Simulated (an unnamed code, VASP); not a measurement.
# Cross-check of InTe between VASP and the unnamed code, part 2 of 2

Wanted: the spread between two codes on one cell, functional and k mesh. The cell is taken from a series of runs on this material, whose earlier steps may have relaxed, scaled, displaced or heated it; both programs get it as it stands.

VASP 6.6.1 and the unnamed code.

So far: The structure; the unnamed code: zone-centre phonons, PBE; VASP: zone-centre phonons, PBE.

## Step 3: VASP: zone-centre phonons, PBE (continued)

Level of this step: PBE; plane waves and PAW (In_d, Te) (VASP).

Numbers of over 12 decimals in the logs are rounded to 6 here.

OUTCAR, selected parts (step 3):

```text
ion  position               nearest neighbor table
   1  0.333  0.665  0.360-   2 2.82   3 2.88   3 2.88   3 2.88
   2  0.333  0.665  0.278-   1 2.82   4 2.88   4 2.88   4 2.88
   3  0.667  0.335  0.400-   1 2.88   1 2.88   1 2.88
   4  0.667  0.335  0.238-   2 2.88   2 2.88   2 2.88

  LATTYP: Found a base centered orthorhombic cell.
 ALAT       =     4.3832393420
 B/A-ratio  =     1.7147302995
 C/A-ratio  =     7.8708930332

 Subroutine GETGRP returns: Found  4 space group operations
 (whereof  2 operations were pure point group operations)

The static configuration has the point symmetry C_1h.
 The point group associated with its full space group is C_2v.

 Found     25 irreducible k-points:

   k-points           NKPTS =     25   k-points in BZ     NKDIM =     25   number of bands    NBANDS=     25

   dimension x,y,z NGX =    32 NGY =   32 NGZ =  252
   dimension x,y,z NGXF=    64 NGYF=   64 NGZF=  504

   ENCUT  =  500.0 eV  36.75 Ry    6.06 a.u.   7.99  7.93 62.90*2*pi/ulx,y,z

   NELECT =      38.0000    total number of electrons

 k-points in reciprocal lattice and weights: Automatic mesh
   0.00000000  0.00000000  0.00000000       0.012
   0.11111111 -0.00000000  0.00000000       0.049
   0.22222222  0.00000000  0.00000000       0.049
   0.33333333 -0.00000000  0.00000000       0.049
   0.44444444  0.00000000  0.00000000       0.049
   0.00000000  0.11111111  0.00000000       0.025
   0.11111111  0.11111111  0.00000000       0.049
   0.22222222  0.11111111  0.00000000       0.049
   0.33333333  0.11111111  0.00000000       0.049
[...]
0.00000000  0.44444444  0.00000000       0.025
   0.11111111  0.44444444  0.00000000       0.025

 dipolmoment           0.000000      0.000000      0.000001 electrons x Angstroem

 average (electrostatic) potential at core
       1-103.7913       2-103.7913       3 -96.6395       4 -96.6396

  Total        0.1121089      0.4326367      0.0171619      0.0000000      0.0000000      0.0000000
  in kB        0.3160643      1.2197156      0.0483838      0.0000000      0.0000000      0.0000000
  external PRESSURE =       0.5280546 kB  Pullay stress =       0.0000000 kB

  energy-cutoff  :      500.00
  volume of cell :      568.30
      direct lattice vectors                 reciprocal lattice vectors
     4.383239342  0.000000000  0.000000000     0.228141774  0.133048197  0.000000000
    -2.191619671  3.758036655  0.000000000     0.000000000  0.266096393  0.000000000
     0.000000000  0.000000000 34.500008000     0.000000000  0.000000000  0.028985501

 POSITION                                       TOTAL-FORCE (eV/Angst)
 -----------------------------------------------------------------------------------
      0.00000      2.50084     12.41044         0.000000     -0.000182     -0.010320
      0.00000      2.50084      9.58956         0.000000     -0.000182      0.010320
      2.19162      1.25719     13.80530         0.000000      0.000182      0.011991
      2.19162      1.25719      8.19470         0.000000      0.000182     -0.011991
 -----------------------------------------------------------------------------------
    total drift:                                0.000001     -0.000509     -0.000006

 Eigenvectors and eigenvalues of the dynamical matrix
 ----------------------------------------------------

   1 f  =    5.864953 THz    36.850588 2PiTHz  195.633783 cm-1    24.255487 meV
             X         Y         Z           dx          dy          dz
      0.000000  2.500844 12.410439     0.000000    0.005863    0.651469
      0.000000  2.500844  9.589561     0.000000    0.005863   -0.651469
      2.191620  1.257193 13.805303    -0.000000   -0.005194   -0.274822
      2.191620  1.257193  8.194697    -0.000000   -0.005194    0.274822

   2 f  =    4.339355 THz    27.264974 2PiTHz  144.745313 cm-1    17.946124 meV
             X         Y         Z           dx          dy          dz
      0.000000  2.500844 12.410439    -0.000000   -0.023004   -0.185000
      0.000000  2.500844  9.589561    -0.000000    0.023004   -0.185000
      2.191620  1.257193 13.805303     0.000000    0.022984    0.681702
      2.191620  1.257193  8.194697     0.000000   -0.022984    0.681702

   3 f  =    4.071324 THz    25.580885 2PiTHz  135.804759 cm-1    16.837637 meV
             X         Y         Z           dx          dy          dz
      0.000000  2.500844 12.410439    -0.511754   -0.000000    0.000000
      0.000000  2.500844  9.589561    -0.511754   -0.000000   -0.000000
      2.191620  1.257193 13.805303     0.487963    0.000000   -0.000000
      2.191620  1.257193  8.194697     0.487963    0.000000   -0.000000

   4 f  =    4.070686 THz    25.576874 2PiTHz  135.783467 cm-1    16.834997 meV
             X         Y         Z           dx          dy          dz
      0.000000  2.500844 12.410439     0.000000   -0.511813    0.008335
      0.000000  2.500844  9.589561     0.000000   -0.511813   -0.008335
      2.191620  1.257193 13.805303    -0.000000    0.487830   -0.000380
      2.191620  1.257193  8.194697    -0.000000    0.487830    0.000380

   5 f  =    3.941375 THz    24.764389 2PiTHz  131.470114 cm-1    16.300209 meV
             X         Y         Z           dx          dy          dz
      0.000000  2.500844 12.410439     0.000000    0.503326   -0.005503
      0.000000  2.500844  9.589561    -0.000000   -0.503326   -0.005503
      2.191620  1.257193 13.805303    -0.000000   -0.495576    0.032200
      2.191620  1.257193  8.194697     0.000000    0.495576    0.032200

   6 f  =    3.937780 THz    24.741802 2PiTHz  131.350207 cm-1    16.285343 meV
             X         Y         Z           dx          dy          dz
      0.000000  2.500844 12.410439    -0.503045    0.000000   -0.000000
      0.000000  2.500844  9.589561     0.503045   -0.000000   -0.000000
      2.191620  1.257193 13.805303     0.496937   -0.000000    0.000000
      2.191620  1.257193  8.194697    -0.496937    0.000000    0.000000

   7 f  =    2.406043 THz    15.117612 2PiTHz   80.256943 cm-1     9.950588 meV
             X         Y         Z           dx          dy          dz
      0.000000  2.500844 12.410439    -0.000000    0.002234    0.274807
      0.000000  2.500844  9.589561     0.000000    0.002234   -0.274807
      2.191620  1.257193 13.805303    -0.000000   -0.001844    0.651516
      2.191620  1.257193  8.194697     0.000000   -0.001844   -0.651516

   8 f  =    0.953392 THz     5.990342 2PiTHz   31.801750 cm-1     3.942913 meV
             X         Y         Z           dx          dy          dz
      0.000000  2.500844 12.410439    -0.496937    0.000000    0.000000
      0.000000  2.500844  9.589561     0.496937   -0.000000    0.000000
      2.191620  1.257193 13.805303    -0.503045    0.000000   -0.000000
      2.191620  1.257193  8.194697     0.503045   -0.000000    0.000000

   9 f  =    0.895834 THz     5.628689 2PiTHz   29.881793 cm-1     3.704869 meV
             X         Y         Z           dx          dy          dz
      0.000000  2.500844 12.410439    -0.000000   -0.496110   -0.001093
      0.000000  2.500844  9.589561     0.000000    0.496110   -0.001093
      2.191620  1.257193 13.805303    -0.000000   -0.503859   -0.000050
      2.191620  1.257193  8.194697     0.000000    0.503859   -0.000050

  10 f/i=    0.009979 THz     0.062700 2PiTHz    0.332866 cm-1     0.041270 meV
             X         Y         Z           dx          dy          dz
      0.000000  2.500844 12.410439    -0.000000    0.487861   -0.000343
      0.000000  2.500844  9.589561    -0.000000    0.487861    0.000343
      2.191620  1.257193 13.805303    -0.000000    0.511851   -0.000079
      2.191620  1.257193  8.194697    -0.000000    0.511851    0.000079

  11 f/i=    0.010499 THz     0.065970 2PiTHz    0.350221 cm-1     0.043422 meV
             X         Y         Z           dx          dy          dz
      0.000000  2.500844 12.410439     0.487963    0.000000   -0.000000
      0.000000  2.500844  9.589561     0.487963    0.000000    0.000000
      2.191620  1.257193 13.805303     0.511754    0.000000   -0.000000
      2.191620  1.257193  8.194697     0.511754    0.000000    0.000000

  12 f/i=    2.641901 THz    16.599553 2PiTHz   88.124330 cm-1    10.926019 meV
             X         Y         Z           dx          dy          dz
      0.000000  2.500844 12.410439     0.000000    0.002972   -0.682454
      0.000000  2.500844  9.589561     0.000000   -0.002972   -0.682454
      2.191620  1.257193 13.805303     0.000000   -0.001427   -0.185055
      2.191620  1.257193  8.194697     0.000000    0.001427   -0.185055

 ELASTIC MODULI CONTR FROM IONIC RELAXATION (kBar)
 Direction    XX          YY          ZZ          XY          YZ          ZX
 --------------------------------------------------------------------------------
 XX        -172.1117   -137.6417   -252.0491      0.0000     -0.0000      0.0000
 YY        -137.6417   -172.8930   -252.2143      0.0000      0.0000      0.0000
 ZZ        -252.0491   -252.2143   -465.6718      0.0000      0.0000      0.0000
 XY           0.0000      0.0000      0.0000    -13.9871     -0.0000     -0.0000
 YZ          -0.0000      0.0000      0.0000     -0.0000    -39.8655      0.0000
 ZX           0.0000      0.0000      0.0000     -0.0000      0.0000    -76.4074
 --------------------------------------------------------------------------------

 vacuum level on the upper side and lower side of the slab         2.399         2.399
```

The gap is read on the k-mesh alone, so it is an upper bound where the band edges lie off the mesh. Energies printed during the response cycles are not total energies of the cell.

## Step 4: Side by side

Known differences besides the potentials themselves: fixed occupations in the unnamed code, narrow Gaussian smearing in VASP; the unnamed code cuts the interaction across the vacuum, VASP repeats the sheet with a dipole correction (LDIPOL); the data sets hold 58 valence electrons in the unnamed code (on its PAW soft_1 files) and 38 in VASP; the cutoff is 420 eV in the unnamed code and 500 eV in VASP. Total energies have different zeros and are not compared.

The two programs side by side:

```tsv
quantity	unnamed code	VASP	difference
frequency 1 of the sorted lists (cm⁻¹)	0.0	-88.1	+88.1
```

That frequency is where the two lists differ most. Here are all the zone-centre modes by rising frequency (cm⁻¹; imaginary ones negative). Three are rigid translations and should lie at zero:

```tsv
program	modes
unnamed code	0.0, 0.0, 0.0, 31.1, 31.4, 80.0, 131.1, 131.6, 135.6, 135.9, 154.4, 195.4
VASP	-88.1, -0.4, -0.3, 29.9, 31.8, 80.3, 131.4, 131.5, 135.8, 135.8, 144.7, 195.6
```

Not compared: the zone-centre modes one by one (VASP has an acoustic mode far from zero). Where the cell holds vacuum, a pressure given here is an average over it and none of the material.

## Step 5: Summary of results

```yaml
difference_in_frequency_1_of_the_sorted_lists_zone_centre_phonons_pbe: 88 cm⁻¹
```

**Reading.** The difference in frequency 1 of the sorted lists is 88 cm⁻¹ (zone-centre phonons, PBE). The data sets hold unlike numbers of valence electrons (58 in the unnamed code and 38 in VASP), so part of the differences may come from the potentials. What causes the difference of the zone-centre phonons, PBE pair stays open here. Such differences can come from data sets, numerical settings and the points named under the comparisons, not from the functional's error against experiment.

## A fault in the set-up: the dipole correction in a response run

The input of VASP's phonon run of InTe at PBE combines linear response (IBRION = 8) with the dipole correction (LDIPOL). VASP doesn't warn of that, but in this version the combination can spoil the modes that move atoms along the normal. The modes show it: a free slab can be moved in any direction at no cost, so three of them must be zero, yet only two lie within 10 cm⁻¹ of zero.

The rerun leaves the dipole correction out. Changes to INCAR:

```diff
-LDIPOL = .TRUE.
-IDIPOL = 3
-DIPOL = 0.5 0.5 0.319
-LVHAR = .TRUE.
-KPAR = 2
+KPAR = 8
```

KPAR shares the k points among the ranks. Before and after:

| run | LDIPOL |
| --- | --- |
| first run | on |
| rerun | off |
| finite displacements | on |

The modes in cm⁻¹, with imaginary ones negative and each column sorted, so that a row need not be the same vibration throughout:

| no. | first run | rerun | finite displacements | unnamed code, unchanged |
| --- | --- | --- | --- | --- |
| 1 | -88.1 | -0.4 | -0.2 | 0.0 |
| 2 | -0.4 | -0.3 | -0.2 | 0.0 |
| 3 | -0.3 | -0.3 | -0.1 | 0.0 |
| 4 | 29.9 | 29.9 | 30.5 | 31.1 |
| 5 | 31.8 | 31.5 | 31.1 | 31.4 |
| 6 | 80.3 | 80.1 | 80.1 | 80.0 |
| 7 | 131.4 | 131.3 | 131.2 | 131.1 |
| 8 | 131.5 | 131.5 | 131.6 | 131.6 |
| 9 | 135.8 | 135.7 | 135.7 | 135.6 |
| 10 | 135.8 | 135.8 | 135.9 | 135.9 |
| 11 | 144.7 | 154.6 | 154.7 | 154.4 |
| 12 | 195.6 | 195.8 | 195.7 | 195.4 |

Finite displacements (IBRION = 6) are an independent check, and do work with the dipole correction. Row by row, the rerun and that check differ by at most 0.7 cm⁻¹. The first run was on 2 MPI ranks of Intel Xeon Platinum 8488C (Sapphire Rapids), shared host. The new runs used another build of VASP 6.6.1, on 8 MPI ranks of AMD EPYC (Zen 3) in a virtual machine, shared host.

Row by row, the first run and the rerun differ most at no. 1 (-88.1 against -0.4 cm⁻¹) and no. 11 (144.7 against 154.6 cm⁻¹). Row by row, the rerun and the unnamed code differ by at most 1.3 cm⁻¹. These values supersede the first ones. Other numbers and conclusions above still rest on the first settings, and may be off too.

[Lines on the potential files, build, host, timing and source positions are cut from VASP's logs without a mark.]

[Logs are printed without paths, hosts, clocks, repeated set-up lines and the standing remarks that a program may print on its own settings, such as how far it seeks lower states.]

[Hosts, paths, dates, database ids (printed as entryN), source tags and the programs' standing remarks are cut or masked in the printed files.]

[VASP runs that did not converge can be left out without a line of their own.]
